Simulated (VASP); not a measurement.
A run of VASP 6.6.1 is set up as follows.

File INCAR:

```
PREC = Accurate
ENCUT = 600
EDIFF = 1E-7
ISMEAR = 0
SIGMA = 0.1
LREAL = F
LASPH = T
NELM = 80
ALGO = Normal
ISIF = 3
LWAVE = F
LCHARG = F
GGA = PE
IBRION = 2
NSW = 90
EDIFFG = -0.04
```

The input KPOINTS:

```
Automatic mesh
0
Gamma
  6 6 2
```

The input POSCAR:

```
NaPS
1.0
    3.5802382828      0.0000000000      0.0000000000
    0.0000000000      3.5802382828      0.0000000000
    0.0000000000      0.0000000000      9.4095195485
Na P S
2 2 2
Direct
    0.0000000000      0.5000000000      0.0000000000
    0.5000000000      0.0000000000      0.5000000000
    0.0000000000      0.0000000000      0.7500000000
    0.0000000000      0.0000000000      0.2500000000
    0.5000000000      0.5000000000      0.2500000000
    0.5000000000      0.5000000000      0.7500000000
```

Potentials or basis: VASP PAW PBE potentials, release 64 (Na_pv, P, S).

The run is started by

```console
$ cat potpaw_PBE.64/Na_pv/POTCAR potpaw_PBE.64/P/POTCAR potpaw_PBE.64/S/POTCAR > POTCAR
$ mpirun -np 1 vasp_std > vasp.out
```

(1) What does it give for the relaxed cell?

(2) Estimate the relaxed volume.

(3) Predict the space group after relaxing (to 0.05 Å).

Results:

(1) a = 3.578 Å, b = 3.578 Å, c = 9.438 Å, α = 90.00°, β = 90.00°, γ = 90.00°.

(2) 20.14 Å³/atom.

(3) P4_2/mmc (No. 131).

Timing: the PBE cell relaxation behind this (6 atoms in its input) took 41 s of wall time on one MPI rank of AMD EPYC 9R45 (Zen 5). The host was shared with other jobs.

A second look at the settings:

There is a warning in the output of the VASP run above:

```
Your highest band is occupied at some k-points! Unless you are
performing a calculation for an insulator or semiconductor, without
unoccupied bands, you have included TOO FEW BANDS!! Please increase
the parameter NBANDS in file INCAR to ensure that the highest band
is unoccupied at all k-points. It is always recommended to include
a few unoccupied bands to accelerate the convergence of
molecular-dynamics runs (even for insulators or semiconductors),
since the presence of unoccupied bands improves wavefunction
prediction and helps to suppress 'band-crossings'.
```

With 22 bands the highest one wasn't always empty. A run without an empty band can't tell whether further states should be occupied, and if they should, its results are off.

So the calculation was run again with this line in the INCAR, and nothing else changed:

```
NBANDS = 31
```

The warning no longer appears.

|  | first run | second run |
| --- | --- | --- |
| relaxed volume per atom (Å³) | 20.14 | 20.14 |
| relaxed length of the first cell vector (Å) | 3.578 | 3.578 |
| relaxed length of the third cell vector (Å) | 9.438 | 9.438 |

Here the values hardly move, which could only be known by checking.

Both runs used VASP 6.6.1, the later one in a build with local bug fixes. The second took 77 s on one core of an Intel Xeon 6975P-C, on a shared host.
